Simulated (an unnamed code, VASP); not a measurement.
# Cross-check of BAs between VASP and the unnamed code, part 2 of 2

Aim: how closely do two programs agree when they are given the same cell, functional and k mesh?

VASP 6.6.1 and the unnamed code.

So far: Starting point; VASP: G0W0 gap, PBE.

## 3. The unnamed code: G0W0 gap, PBE

Level of this step: the unnamed code beside VASP: G0W0 on Kohn-Sham DFT, plane waves, PBE, G0W0 (unnamed code).

The unnamed code runs on its default PAW (the set named soft_2) files.

The same cell, functional and mesh now go to the unnamed code, which takes its cutoff from its data sets.

Input file input.yaml:

```yaml
crystal:
  lattice:
    - [0.0, 2.3643720878, 2.3643720878]
    - [2.3643720878, 0.0, 2.3643720878]
    - [2.3643720878, 2.3643720878, 0.0]
  atoms:
    - { symbol: As, position: [0.75, 0.75, 0.75] }
    - { symbol: B, position: [0.0, 0.0, 0.0] }
hamiltonian:
  xc: pbe
  pseudopotentials: { kind: paw }
kpoints:
  mp_grid: { grid: [6, 6, 6] }
scf:
  occupations: { method: fixed }
gw:
  n_empty_bands: 116
  ecut_chi: 150.0
  qp_bands: [v2, c2]
  qp_kpoints: band_edges
  screening: { model: contour_deformation }
```

The run is started by

```bash
dft run input.yaml --threads 4 --pin off --max-ram 9216MiB --backend cpu --events-out ev --progress --plain --runs-dir out
```

Numbers of over 12 decimals in the logs are rounded to 6 here.

The log of the run:

```text
Engine: dft, aarch64-unknown-linux-gnu
Pseudopotentials: kind: paw
Pseudopotential: As, paw, valence charge 15, recommended cutoff 420 eV (normal), As.paw
Pseudopotential: B, paw, valence charge 3, recommended cutoff 420 eV (normal), B.paw
Functional definition: PBE
  parameter kappa = 0.804
  parameter beta = 0.066725
  exchange = pbe_x(kappa = kappa, mu = beta*pi^2/3)
  correlation = pbe_c(beta = beta)
Crystal: 2 atoms, lattice volume = 26.435 Å³
Basis set: ecut = 420 eV, 531 PW (Γ)
Bands: 13, of which v1, the nominal top of the filled ones, is band 9 counted from 1 (8 counted from 0)
Symmetry: 24 space group operations
Space group: F-43m (ITA 216), of the structure as read, at distance tolerance 3.0e-5 Å
k-points: 16 of 216 (time reversal used)
Non-local potential: As, projectors of the file, l = 0: 2, l = 1: 2, l = 2: 3, l = 3: 1
Non-local potential: B, projectors of the file, l = 0: 2, l = 1: 2, l = 2: 1
PAW form: soft (Blöchl's): semilocal exchange-correlation on the pseudo side does not see the compensation charge
PAW one-centre angular grid: As, 590 points (default); XC on 64 Gauss nodes
PAW one-centre angular grid: B, 110 points (default); XC on 64 Gauss nodes
Initial density: superposition of atomic densities (neutral atoms: chi_scale 0, normalization atom), corrected by the library's trained network
Initial wavefunctions: pseudopotential atomic-orbital guess
Functional: x = pbe(κ = 0.804, μ = 0.219515), c = pbe(β = 0.066725)
SCF iter   1: F=—  HF=-5012.055636 eV  |F-HF|=—  |Δ(HF+E_count)|=         —  Δρ=9.98e-4  dr2=2.26e-4  ethr=1.77e-3  ⟨swp⟩=4.3  Hψ=1040  notcnv=0  defer=24
preconditioner: auto → none  [insulator: Δε(μ)=1.259 eV  Ē_g=12.661 eV  n_scr=8 (ndim 8)  ℏωp=20.4 eV  f_vac=0.000  ε∞_Penn≈3.6]
SCF iter   2: F=—  HF=-5012.055661 eV  |F-HF|=—  |Δ(HF+E_count)|=   2.49e-5  Δρ=5.64e-4  dr2=5.82e-5  ethr=1.25e-6  ⟨swp⟩=2.0  Hψ=517  notcnv=0  defer=27
SCF iter   3: F=—  HF=-5012.055676 eV  |F-HF|=—  |Δ(HF+E_count)|=   1.55e-5  Δρ=2.81e-4  dr2=1.18e-5  ethr=3.24e-7  ⟨swp⟩=2.0  Hψ=382  notcnv=0  defer=21
SCF iter   4: F=—  HF=-5012.055695 eV  |F-HF|=—  |Δ(HF+E_count)|=   1.88e-5  Δρ=1.04e-4  dr2=2.15e-6  ethr=6.58e-8  ⟨swp⟩=2.9  Hψ=372  notcnv=0  defer=27
SCF iter   5: F=—  HF=-5012.055698 eV  |F-HF|=—  |Δ(HF+E_count)|=   2.94e-6  Δρ=3.78e-5  dr2=4.42e-7  ethr=1.20e-8  ⟨swp⟩=2.0  Hψ=271  notcnv=0  defer=27
SCF iter   6: F=-5012.055698 eV  HF=-5012.055698 eV  |F-HF|=2.23e-8  |Δ(HF+E_count)|=   1.25e-7  Δρ=8.88e-6  dr2=1.62e-8  ethr=5.56e-10  ⟨swp⟩=5.2  Hψ=937  notcnv=0
SCF 1 converged in 6 iterations: F = -5012.055698 eV  dr2 = 1.62e-8
  greatest PAW one-centre occupation: 0.999 electrons in one spin orbital (limit 2), on the As atom at site 0 (counted from 0), in its partial waves of l = 2
NSCF: frozen V_eff on 16 k-points
G₀W₀ screening: q 1/16
G₀W₀ screening: q 2/16 (q-point 6)
G₀W₀ screening: q 3/16 (q-point 7)
G₀W₀ screening: q 4/16 (q-point 8)
G₀W₀ screening: q 5/16 (q-point 11)
G₀W₀ screening: q 6/16 (q-point 14)
G₀W₀ screening: q 7/16 (q-point 15)
G₀W₀ screening: q 8/16 (q-point 9)
G₀W₀ screening: q 9/16 (q-point 12)
G₀W₀ screening: q 10/16 (q-point 16)
G₀W₀ screening: q 11/16 (q-point 2)
G₀W₀ screening: q 12/16 (q-point 3)
G₀W₀ screening: q 13/16 (q-point 5)
G₀W₀ screening: q 14/16 (q-point 10)
G₀W₀ screening: q 15/16 (q-point 4)
G₀W₀ screening: q 16/16 (q-point 13)
G₀W₀ self-energy: k 1/7
G₀W₀ self-energy: k 2/7
G₀W₀ self-energy: k 3/7
G₀W₀ self-energy: k 4/7
G₀W₀ self-energy: k 5/7
G₀W₀ self-energy: k 6/7
G₀W₀ self-energy: k 7/7
NSCF: frozen V_eff on 1 k-points
NSCF: frozen V_eff on 1 k-points
SCF converged after 6 iterations
Free energy (F): -5012.055698 eV
Harris-Foulkes:  -5012.055698 eV  (|F-HF|=2.23e-8)
Internal energy: -5012.055698 eV  (E = F + TS)
E sigma→0 (E₀):  -5012.055698 eV
Fermi energy:    11.625034 eV
--- Per-component energies (eV) ---
  E_band       = -202.737314
  E_kinetic    = 153.553075
  E_local      = -1667.251032  (includes V_loc(G=0)·N_el)
  E_nonlocal   = -657.764959
  E_hartree    = 930.064345
  E_xc         = -111.934478
  E_vxc        = -118.327332  (∫ρ·V_xc dr)
  E_paw        = -1915.336492  (= ΣΔE_a)
  E_vpaw       = 226.930637  (= ΣTr[D̂ρ^β])
  E_aug_tail   = 0.000005  (compensation charges beyond the density's cutoff)
  E_ewald      = -1743.386163
  E_smearing   = -0.000000  (= −TS)
  E_closure    = 0.000000  (closes the sum)
  Σ components = -5012.055698   (vs F -5012.055698, Δ=0.00e0)
--- Band table (eV; the first three rows and the last of 16) ---
  k-point 0: bands = [... 5 lower, -4.0620, 11.6250, 11.6250, 11.6250, 14.9422, 14.9422, 14.9422, 16.6893]
  k-point 1: bands = [... 5 lower, -3.5959, 8.6173, 10.9213, 10.9213, 15.0646, 15.8565, 15.8565, 18.5473]
  k-point 2: bands = [... 5 lower, -2.2877, 4.7414, 10.0652, 10.0652, 14.6583, 16.5176, 16.5176, 20.4527]
  k-point 15: bands = [... 5 lower, 0.4093, 3.2776, 6.3056, 6.5041, 15.4198, 15.6761, 20.4915, 20.7202]
--- G₀W₀: contour deformation, 7 samples at zero and on the imaginary axis and 1 off it, 216 q-points, 116 empty bands' worth ---
  eigenvalues of the whole cell's RPA ε∞ on this k-mesh (on a slab, of 1 + 4πα/V) = 10.4464, 10.4464, 10.4464; static W/v taken at q = 0 is 0.095726
  bands read: the sum over 125 bands ends inside a degenerate multiplet in 1 slot, whose members it reads at an even weight; the widest, k=3: bands 125 to 126 (counted from 1) at 1/2 each
  gw.qp_kpoints: band_edges: 7 of 16 stored k-points solved, in 1 pass; an edge of the gap read off the rows below is read off those points alone
    valence top: of the k-points left out ik 8 came nearest to being solved in a further pass, in band 9 (counted from 1, as in the quasiparticle table): it holds the edge there only if its correction is more favourable than any solved in that band by at least 0.914 eV; those differ by 0.195 eV
    conduction bottom: of the k-points left out ik 10 came nearest to being solved in a further pass, in band 10 (counted from 1, as in the quasiparticle table): it holds the edge there only if its correction is more favourable than any solved in that band by at least 0.487 eV; those differ by 0.288 eV
    ik  band        ε_KS         Σx   Σc(E_QP)       V_xc       Z   E_QP_lin       E_QP  E_QP is
     0     8     11.6250   -16.5894     0.8633   -15.1769  0.7960    11.0741    11.0758  root
     0     9     11.6250   -16.5894     0.8633   -15.1769  0.7960    11.0741    11.0758  root
     0    10     14.9422    -9.2883    -4.3956   -13.9545  0.7966    15.2134    15.2128  root
     0    11     14.9422    -9.2883    -4.3956   -13.9545  0.7966    15.2134    15.2128  root
     1     8     10.9213   -16.5239     1.0604   -14.8897  0.7937    10.3453    10.3475  root
     1     9     10.9213   -16.5239     1.0604   -14.8897  0.7937    10.3453    10.3475  root
     1    10     15.0646    -9.6630    -4.6563   -14.6135  0.7919    15.3597    15.3589  root
     1    11     15.8565    -9.1808    -4.6988   -14.1775  0.7893    16.1552    16.1544  root
     2     8     10.0652   -16.7833     1.4430   -14.7108  0.7889     9.4327     9.4358  root
     2     9     10.0652   -16.7833     1.4430   -14.7108  0.7889     9.4327     9.4358  root
     2    10     14.6583    -9.9877    -4.6488   -14.9054  0.7929    14.9277    14.9271  root
     2    11     16.5176    -8.3850    -4.9624   -13.6409  0.7864    16.8120    16.8110  root
     3     8      9.7524   -16.9132     1.5920   -14.6701  0.7869     9.0977     9.1013  root
     3     9      9.7524   -16.9132     1.5920   -14.6701  0.7869     9.0977     9.1013  root
     3    10     14.4946   -10.1316    -4.6286   -15.0205  0.7935    14.7555    14.7549  root
     3    11     16.4524    -8.0289    -4.9259   -13.2222  0.7891    16.7205    16.7198  root
     4     8      9.8552   -16.4565     1.4142   -14.4180  0.7886     9.2276     9.2308  root
     4     9      9.8552   -16.4565     1.4142   -14.4180  0.7886     9.2276     9.2308  root
     4    10     13.8801    -8.7559    -4.1924   -13.1428  0.8013    14.0748    14.0745  root
     4    11     17.3827    -9.1425    -5.1965   -14.6782  0.7748    17.7233    17.7219  root
     9     8      8.0600   -16.8643     2.1817   -13.9632  0.7735     7.3344     7.3405  root
     9     9      8.0600   -16.8643     2.1817   -13.9632  0.7735     7.3344     7.3405  root
     9    10     12.8804    -8.4435    -4.0176   -12.5452  0.8063    12.9645    12.9644  root
     9    11     14.7598    -7.2114    -4.6232   -11.9381  0.8030    14.8634    14.8633  root
    12     8      7.4201   -17.0141     2.4513   -13.8188  0.7669     6.6684     6.6761  root
    12     9      7.4201   -17.0141     2.4513   -13.8188  0.7669     6.6684     6.6761  root
    12    10     13.0220    -8.0641    -4.0995   -12.1697  0.8062    13.0282    13.0282  root
    12    11     13.0433    -7.7709    -4.2051   -12.0764  0.8108    13.1439    13.1438  root
```

It took 18 s on 4 threads of Arm Neoverse V2, shared host; peak memory 0.42 GiB.

The column dr2 measures how far the density is from self-consistency, as an energy; F and HF (Harris–Foulkes) agree once it is small.

## 4. Comparison

Known differences besides the potentials themselves: the two programs' PAW sets differ in cores and partial waves; the data sets hold 18 valence electrons in the unnamed code (default PAW (the set named soft_2) files) and 8 in VASP; the cutoff is 420 eV in the unnamed code and 340 eV in VASP; VASP leaves aspherical gradient terms in its spheres out (LASPH is not set), the unnamed code keeps them; the unnamed code integrates over frequency by contour deformation, VASP on a grid of NOMEGA points. Total energies have different zeros and are not compared.

Both answers:

| quantity | unnamed code | VASP | difference |
| --- | --- | --- | --- |
| G0W0 gap on the mesh (eV) | 1.89 | 1.85 | +0.04 |
| PBE gap under it (eV) | 1.26 | 1.24 | +0.02 |

## 5. Summary of results

| Property | Result |
| --- | --- |
| difference in G0W0 gap on the mesh (G0W0 gap, PBE) | 0.041 eV |

**Reading.** The difference in G0W0 gap on the mesh is 0.041 eV (G0W0 gap, PBE), within the 0.15 eV picked in this series as the mark of a large difference. How closely two codes agree says nothing of how well the functional describes the real material.

[Lines on the potential files, build, host, timing and source positions are cut from VASP's logs without a mark.]

[Logs are printed without paths, hosts, clocks, repeated set-up lines and the standing remarks that a program may print on its own settings, such as how far it seeks lower states.]

[Hosts, paths, dates, database ids (printed as entryN), source tags and the programs' standing remarks are cut or masked in the printed files.]
